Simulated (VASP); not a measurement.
# ZnO (P6_3mc) in VASP: dielectric tensor with r2SCAN

Aim: the dielectric tensor of ZnO with r2SCAN.

Program: VASP 6.6.1. These are calculated values, not measurements. Logs are shortened: lines on timing, memory, paths and dates and some standing lists are left out, and cuts for length are marked.

### 1 The cell of the first run

The structure is hexagonal, space group P6_3mc (No. 186). Conventional cell: a = 3.106 Å, b = 3.106 Å, c = 5.003 Å, α = 90.00°, β = 90.00°, γ = 120.00°. Within 2.5 Å of Zn (site symmetry 3m) lie 4 O at 1.89 to 1.90 Å. Within 2.5 Å of O (site symmetry 3m) lie 4 Zn at 1.89 to 1.90 Å.

### 2 Dielectric tensor, r2SCAN (strain -4.0%)

The input, INCAR:

```
PREC     = Accurate       # precision mode
ENCUT    = 520            # plane-wave cutoff, eV
EDIFF    = 1E-8           # SCF threshold, eV
ISMEAR   = 0              # smearing method
SIGMA    = 0.01           # smearing width, eV
LREAL    = False          # projectors in reciprocal space
LASPH    = True           # aspherical terms in the spheres
NELM     = 60             # most SCF steps
ALGO     = Normal         # electronic algorithm
ISIF     = 2              # what is computed and relaxed
LWAVE    = False          # write WAVECAR
LCHARG   = False          # write CHGCAR
METAGGA  = R2SCAN         # meta-GGA
LMIXTAU  = True         
LCALCEPS = True
```

The input, KPOINTS:

```
regular mesh
0
Gamma
  9 9 4
```

The input, POSCAR:

```
ZnO
1.0
    3.1059272322      0.0000000000      0.0000000000
   -1.5529636161      2.6898118854      0.0000000000
    0.0000000000      0.0000000000      5.0025137583
Zn O
2 2
Direct
    0.3333333333      0.6666666667     -0.0022842239
    0.6666666667      0.3333333333      0.4977157761
    0.3333333333      0.6666666667      0.3772842239
    0.6666666667      0.3333333333      0.8772842239
```

Potentials or basis: VASP PAW PBE potentials, release 64 (Zn, O).

The run is started by

```bash
$ cat potpaw_PBE.64/Zn/POTCAR potpaw_PBE.64/O/POTCAR > POTCAR
$ mpirun -np 1 vasp_std > vasp.out
```

OUTCAR:

```text
PREC = Accurate
   ENCUT = 520
   EDIFF = 1E-8
   ISMEAR = 0
   LREAL = False
   LASPH = True
   NELM = 60
   ISIF = 2
   METAGGA = R2SCAN

 ion  position               nearest neighbor table
   1  0.333  0.667  0.998-   4 1.89   4 1.89   4 1.89   3 1.90
   2  0.667  0.333  0.498-   3 1.89   3 1.89   3 1.89   4 1.90
   3  0.333  0.667  0.377-   2 1.89   2 1.89   2 1.89   1 1.90
   4  0.667  0.333  0.877-   1 1.89   1 1.89   1 1.89   2 1.90

  LATTYP: Found a hexagonal cell.
 ALAT       =     3.1059272322
 C/A-ratio  =     1.6106345656

  Lattice vectors:

 A1 = (   3.1059272322,   0.0000000000,   0.0000000000)
 A2 = (  -1.5529636161,   2.6898118854,   0.0000000000)
 A3 = (   0.0000000000,   0.0000000000,   5.0025137583)

Analysis of symmetry for initial positions (statically):
=====================================================================
 Subroutine PRICEL returns:
 Original cell was already a primitive cell.

 Routine SETGRP: Setting up the symmetry group for a
 hexagonal supercell.

 Subroutine GETGRP returns: Found 12 space group operations
 (whereof  6 operations were pure point group operations)
 out of a pool of 24 trial point group operations.

The static configuration has the point symmetry C_3v.
 The point group associated with its full space group is C_6v.

Analysis of symmetry for dynamics (positions and initial velocities):
=====================================================================
 Subroutine PRICEL returns:
 Original cell was already a primitive cell.

 Routine SETGRP: Setting up the symmetry group for a
 hexagonal supercell.

 Subroutine GETGRP returns: Found 12 space group operations
 (whereof  6 operations were pure point group operations)
 out of a pool of 24 trial point group operations.

The dynamic configuration has the point symmetry C_3v.
 The point group associated with its full space group is C_6v.

 Subroutine INISYM returns: Found 12 space group operations
 (whereof  6 operations are pure point group operations),
 and found     1 'primitive' translations

----------------------------------------------------------------------------------------

                                     Primitive cell

  volume of cell :      41.7928

  direct lattice vectors                    reciprocal lattice vectors
     3.105927232  0.000000000  0.000000000     0.321965045  0.185886605  0.000000000
    -1.552963616  2.689811885  0.000000000     0.000000000  0.371773210  0.000000000
     0.000000000  0.000000000  5.002513758     0.000000000  0.000000000  0.199899500

  length of vectors
     3.105927232  3.105927232  5.002513758     0.371773210  0.371773210  0.199899500

  position of ions in fractional coordinates (direct lattice)
     0.333333333  0.666666667  0.997715776
     0.666666667  0.333333333  0.497715776
     0.333333333  0.666666667  0.377284224
     0.666666667  0.333333333  0.877284224

  ion indices of the primitive-cell ions
   primitive index   ion index
                 1           1
                 2           2
                 3           3
                 4           4

----------------------------------------------------------------------------------------

 KPOINTS: regular mesh

Automatic generation of k-mesh.
 Grid dimensions read from file:
 generate k-points for:    9    9    4

 Generating k-lattice:

  Cartesian coordinates                     Fractional coordinates (reciprocal lattice)
     0.035773894  0.020654067  0.000000000     0.111111111 -0.000000000  0.000000000
     0.000000000  0.041308134  0.000000000     0.000000000  0.111111111  0.000000000
     0.000000000  0.000000000  0.049974875     0.000000000  0.000000000  0.250000000

  Length of vectors
     0.041308134  0.041308134  0.049974875

  Shift w.r.t. Gamma in fractional coordinates (k-lattice)
     0.000000000  0.000000000  0.000000000

 Subroutine IBZKPT returns following result:
 ===========================================

 Found     36 irreducible k-points:

 Following reciprocal coordinates:
            Coordinates               Weight
  0.000000  0.000000  0.000000      1.000000
  0.111111  0.000000  0.000000      6.000000
  0.222222 -0.000000  0.000000      6.000000
  0.333333  0.000000  0.000000      6.000000
  0.444444 -0.000000  0.000000      6.000000
  0.111111  0.111111  0.000000      6.000000
[... 16 lines left out ...]
  0.333333  0.222222  0.250000     24.000000
  0.333333  0.333333  0.250000      4.000000
 [... further k-points ...]
   k-points           NKPTS =     36   k-points in BZ     NKDIM =     36   number of bands    NBANDS=     22
   number of dos      NEDOS =    301   number of ions     NIONS =      4
   total plane-waves  NPLWV =  23040
   dimension x,y,z NGX =    24 NGY =   24 NGZ =   40
   dimension x,y,z NGXF=    48 NGYF=   48 NGZF=   80
   ions per type =               2   2
   NGX,Y,Z   is equivalent  to a cutoff of  12.85, 12.85, 13.29 a.u.
   NGXF,Y,Z  is equivalent  to a cutoff of  25.69, 25.69, 26.59 a.u.
 SYSTEM =  unknown system
   PREC   = accura    normal or accurate (medium, high low for compatibility)
   ISTART =      0    job   : 0-new  1-cont  2-samecut
   ICHARG =      2    charge: 1-file 2-atom 10-const
   ISPIN  =      1    spin polarized calculation?
   LNONCOLLINEAR =      F non collinear calculations
   LSORBIT =      F    spin-orbit coupling
   LASPH  =      T    aspherical Exc in radial PAW
   ENCUT  =  520.0 eV  38.22 Ry    6.18 a.u.   5.77  5.77  9.30*2*pi/ulx,y,z
   NELM   =     60;   NELMIN=  2; NELMDL= -5     # of ELM steps
   EDIFF  = 0.1E-07   stopping-criterion for ELM
   LREAL  =      F    real-space projection
   EDIFFG = 0.1E-06   stopping-criterion for IOM
   NSW    =      0    number of steps for IOM
   IBRION =     -1    ionic relax: 0-MD 1-quasi-New 2-CG
   NFREE  =      0    steps in history (QN), initial steepest desc. (CG)
   ISIF   =      2    stress and relaxation
   ISYM   =      2    0-nonsym 1-usesym 2-fastsym
   POTIM  = 0.5000    time-step for ionic-motion
   TEBEG  =    0.0;   TEEND  =   0.0 temperature during run
   PSTRESS=    0.0 pullay stress
   NELECT =      36.0000    total number of electrons
   NUPDOWN=      -1.0000    fix difference up-down
   EMIN   =  10.00;   EMAX   =-10.00  energy-range for DOS
   EFERMI =   0.00;   METHOD = LEGACY
   ISMEAR =     0;   SIGMA  =   0.01  broadening in eV -4-tet -1-fermi 0-gaus
   EFERMI_NEDOS =   21; number of points for ismear=-14 and -15
   IALGO  =     38    algorithm
   IMIX   =      4    mixing-type and parameters
     AMIX     =   0.40;   BMIX     =  1.00
     AMIX_MAG =   1.60;   BMIX_MAG =  1.00
  volume/ion in A,a.u.               =      10.45        70.51
  Fermi-wavevector in a.u.,A,eV,Ry     =   1.557669  2.943568 33.012260  2.426333
  Thomas-Fermi vector in A             =   2.661286
   LORBIT       =      0    0 simple, 1 ext, 2 COOP (PROOUT), +10 PAW based schemes
   METAGGA = R2SCAN    functional components
   LHFCALC =     F    Hartree Fock is set to
   AEXX    =    0.0000 exact exchange contribution
   IVDW    =     0    specifies the selected vdW correction
   LEPSILON=     F    determine dielectric tensor
   LRPA    =     F    only Hartree local field effects (RPA)
   LRPA       =     F
 non-spin polarized calculation
 Gauss-broadening in eV      SIGMA  =   0.01
  energy-cutoff  :      520.00
  volume of cell :       41.79
 maximum number of plane-waves:      1152
 NGX is ok and might be reduce to    24
   NGX = 11   NGY = 11   NGZ = 19

 Total electronic dipole moment: p[elc]=(     0.00000    -0.00000    -4.96239 ) |e| Angst

 number of electron      35.9999998 magnetization

 Free energy of the ion-electron system (eV)
  ---------------------------------------------------
  ext. energy  EPLUGINS =         0.00000000
  ---------------------------------------------------
  free energy    TOTEN  =       -35.85163250 eV

  energy without entropy =      -35.85163250  energy(sigma->0) =      -35.85163250

 E-fermi :   2.2170     XC(G=0): -12.4438

 val. band max:        2.1511200093   @ k =   0.0000   0.0000   0.0000
 cond. band min:   10000.0000000000   @ k =   0.0000   0.0000   0.0000
 fundamental gap:   9997.8488799907
 Fermi energy:         2.2169974249

 k-point     1 :       0.0000    0.0000    0.0000
  band No.  band energies     occupation
      1     -18.1189      2.00000
      2     -17.2219      2.00000
      3      -4.6906      2.00000
      4      -4.4476      2.00000
      5      -4.4475      2.00000
      6      -4.3716      2.00000
[... 14 lines left out ...]
     21   10000.0000      0.00000
     22   10000.0000      0.00000

 k-point     2 :       0.1111    0.0000    0.0000
  band No.  band energies     occupation
      1     -18.0356      2.00000
      2     -17.1848      2.00000
      3      -4.6095      2.00000
      4      -4.5132      2.00000
      5      -4.3981      2.00000
      6      -4.3230      2.00000
[... 14 lines left out ...]
     21   10000.0000      0.00000
     22   10000.0000      0.00000

 k-point     3 :       0.2222   -0.0000    0.0000
  band No.  band energies     occupation
      1     -17.8129      2.00000
      2     -17.0957      2.00000
      3      -4.7827      2.00000
      4      -4.3863      2.00000
      5      -4.2797      2.00000
      6      -4.2236      2.00000
[... 14 lines left out ...]
     21   10000.0000      0.00000
     22   10000.0000      0.00000
[... 476 lines left out ...]
 k-point    23 :       0.3333    0.2222    0.2500
  band No.  band energies     occupation
      1     -17.1587      2.00000
      2     -17.0184      2.00000
      3      -4.6745      2.00000
      4      -4.5532      2.00000
      5      -4.2019      2.00000
      6      -3.9900      2.00000
[... 14 lines left out ...]
     21   10000.0000      0.00000
     22   10000.0000      0.00000

 k-point    24 :       0.3333    0.3333    0.2500
  band No.  band energies     occupation
      1     -17.0557      2.00000
      2     -17.0557      2.00000
      3      -4.4726      2.00000
      4      -4.3454      2.00000
      5      -4.3454      2.00000
      6      -4.0214      2.00000
[... 14 lines left out ...]
     21   10000.0000      0.00000
     22   10000.0000      0.00000

 [... further k-points ...]

------------------------ aborting loop because EDIFF is reached ----------------------------------------

            Ionic dipole moment: p[ion]=(     0.00000     0.00000    37.38173 ) |e| Angst

 Total electronic dipole moment: p[elc]=(     0.00000     0.00000    -4.95525 ) |e| Angst

 MACROSCOPIC STATIC DIELECTRIC TENSOR (including local field effects)
 ------------------------------------------------------
           4.060403     0.000000    -0.000000
          -0.000000     4.060403     0.000000
           0.000000    -0.000000     4.089340
 ------------------------------------------------------

 PIEZOELECTRIC TENSOR (including local field effects) (e Angst)
          XX          YY          ZZ          XY          YZ          ZX
  --------------------------------------------------------------------------------
  x     0.00000     0.00000     0.00000     0.00000     0.00000     0.99752
  y     0.00000    -0.00000     0.00000    -0.00000     0.99763    -0.00000
  z     0.91757     0.91757    -1.87589     0.00000     0.00000     0.00000

 PIEZOELECTRIC TENSOR (including local field effects) (C/m^2)
          XX          YY          ZZ          XY          YZ          ZX
  --------------------------------------------------------------------------------
  x     0.00000     0.00000     0.00000     0.00000     0.00000     0.38241
  y     0.00000    -0.00000     0.00000    -0.00000     0.38245    -0.00000
  z     0.35176     0.35176    -0.71915     0.00000     0.00000     0.00000

 BORN EFFECTIVE CHARGES (including local field effects) (in |e|, cummulative output)
 ---------------------------------------------------------------------------------
 ion    1
    1     2.00689    -0.00000     0.00000
    2     0.00000     2.00689    -0.00000
    3     0.00000    -0.00000     2.06251
 ion    2
    1     2.00689    -0.00000     0.00000
    2     0.00000     2.00689     0.00000
    3    -0.00000     0.00000     2.06251
 ion    3
    1    -2.00689     0.00000     0.00000
    2     0.00000    -2.00689     0.00000
    3     0.00000     0.00000    -2.06251
 ion    4
    1    -2.00689     0.00000     0.00000
    2     0.00000    -2.00689     0.00000
    3    -0.00000     0.00000    -2.06251

  FORCE on cell =-STRESS in cart. coord.  units (eV):
  Direction    XX          YY          ZZ          XY          YZ          ZX
  --------------------------------------------------------------------------------------
  -------------------------------------------------------------------------------------
  Total        6.7825446      6.7825446      6.7473965      0.0000000      0.0000000      0.0000000
  in kB      260.0170127    260.0170127    258.6695692      0.0000000      0.0000000      0.0000000
  external PRESSURE =     259.5678648 kB  Pullay stress =       0.0000000 kB

 VOLUME and BASIS-vectors are now :
 -----------------------------------------------------------------------------
  energy-cutoff  :      520.00
  volume of cell :       41.79
      direct lattice vectors                 reciprocal lattice vectors
     3.105927232  0.000000000  0.000000000     0.321965045  0.185886605  0.000000000
    -1.552963616  2.689811885  0.000000000     0.000000000  0.371773210  0.000000000
     0.000000000  0.000000000  5.002513758     0.000000000  0.000000000  0.199899500

 POSITION                                       TOTAL-FORCE (eV/Angst)
 -----------------------------------------------------------------------------------
     -0.00000      1.79321      4.99109         0.000000     -0.000000     -0.019301
      1.55296      0.89660      2.48983        -0.000000      0.000000     -0.019301
     -0.00000      1.79321      1.88737         0.000000     -0.000000      0.019301
      1.55296      0.89660      4.38863         0.000000     -0.000000      0.019301
 -----------------------------------------------------------------------------------
    total drift:                                0.000000      0.000001     -0.114038

  FREE ENERGIE OF THE ION-ELECTRON SYSTEM (eV)
  ---------------------------------------------------
  free  energy   TOTEN  =       -35.8516325037 eV

  energy  without entropy=      -35.8516325037  energy(sigma->0) =      -35.85163250
```

Wall time 56 min (1 thread of AMD EPYC 9R45 (Zen 5), shared host); peak memory 0.63 GiB.

What came out:

```
Band gap on the k mesh                  : 1.42 eV
Electronic dielectric tensor (diagonal) : 4.06, 4.06, 4.09
Born charges (mean of the diagonal)     : Zn +2.03; O -2.03 e
```

Levels at points of the mesh, in eV from the valence-band top:
```
           k point  band 14  band 15  band 16  band 17  band 18  band 19  band 20  band 21  band 22
(0.00, 0.00, 0.00)    -0.97    -0.97    -0.14     0.00     0.00     1.42     6.34     9.27    14.36
(0.00, 0.00, 0.50)    -2.35    -0.48    -0.48    -0.48    -0.48     4.24     4.24    11.34    11.34
```

Electronic dielectric tensor:
```
4.06 0.00 0.00
0.00 4.06 0.00
0.00 0.00 4.09
```

Born effective charge tensors (e):
atom 1, Zn
```
2.01 0.00 0.00
0.00 2.01 0.00
0.00 0.00 2.06
```
atom 2, Zn
```
2.01 0.00 0.00
0.00 2.01 0.00
0.00 0.00 2.06
```
atom 3, O
```
-2.01  0.00  0.00
 0.00 -2.01  0.00
 0.00  0.00 -2.06
```
atom 4, O
```
-2.01  0.00  0.00
 0.00 -2.01  0.00
 0.00  0.00 -2.06
```

Dipole moments of the cell (e·Å, modulo the quantum; the electronic one includes what the last applied field induces): ionic 0.000, 0.000, 37.382; electronic 0.000, 0.000, -4.955

Caveat: the cell differs from its parent crystal (strain -4.0%); the PAW data sets were made with another functional, which shifts forces and pressure a little.

Where the log of VASP gives a gap of about 10000 eV, its empty bands hold a placeholder energy. The results here don't use that gap.

Checking the settings:

The output of the VASP run above holds a warning:

```
One or more components of EFIELD_PEAD are too large for comfort. In
all probability, you are too near to the onset of Zener tunneling.
Possible SOLUTIONS:
) Choose a smaller electric field.
) Use a less dense grid of k-points.
```

The finite field is too strong for this gap and k mesh. Near the onset of Zener tunnelling the polarised state is no longer stable, and the response needn't be linear. A weaker field also needs a tight EDIFF, as the signal shrinks with it.

The run was repeated with this line in the INCAR, and nothing else changed:

```
EFIELD_PEAD = 0.002 0.002 0.002
```

The warning no longer appears.

|  | first run | second run |
| --- | --- | --- |
| electronic dielectric constant, mean of the diagonal | 4.07 | 4.01 |
| largest Born charge in size, mean of the diagonal (e) | 2.03 | 2.02 |

With the change the dielectric constant falls by 0.06 (1.5 %). The weaker field's signal is nearer the noise of the electronic convergence, so the difference is a guide to the uncertainty rather than a correction.

Both runs used VASP 6.6.1, the later one in a build with local bug fixes that don't change this comparison. The second took 29 min on one core of an Intel Xeon 6975P-C, on a shared host.
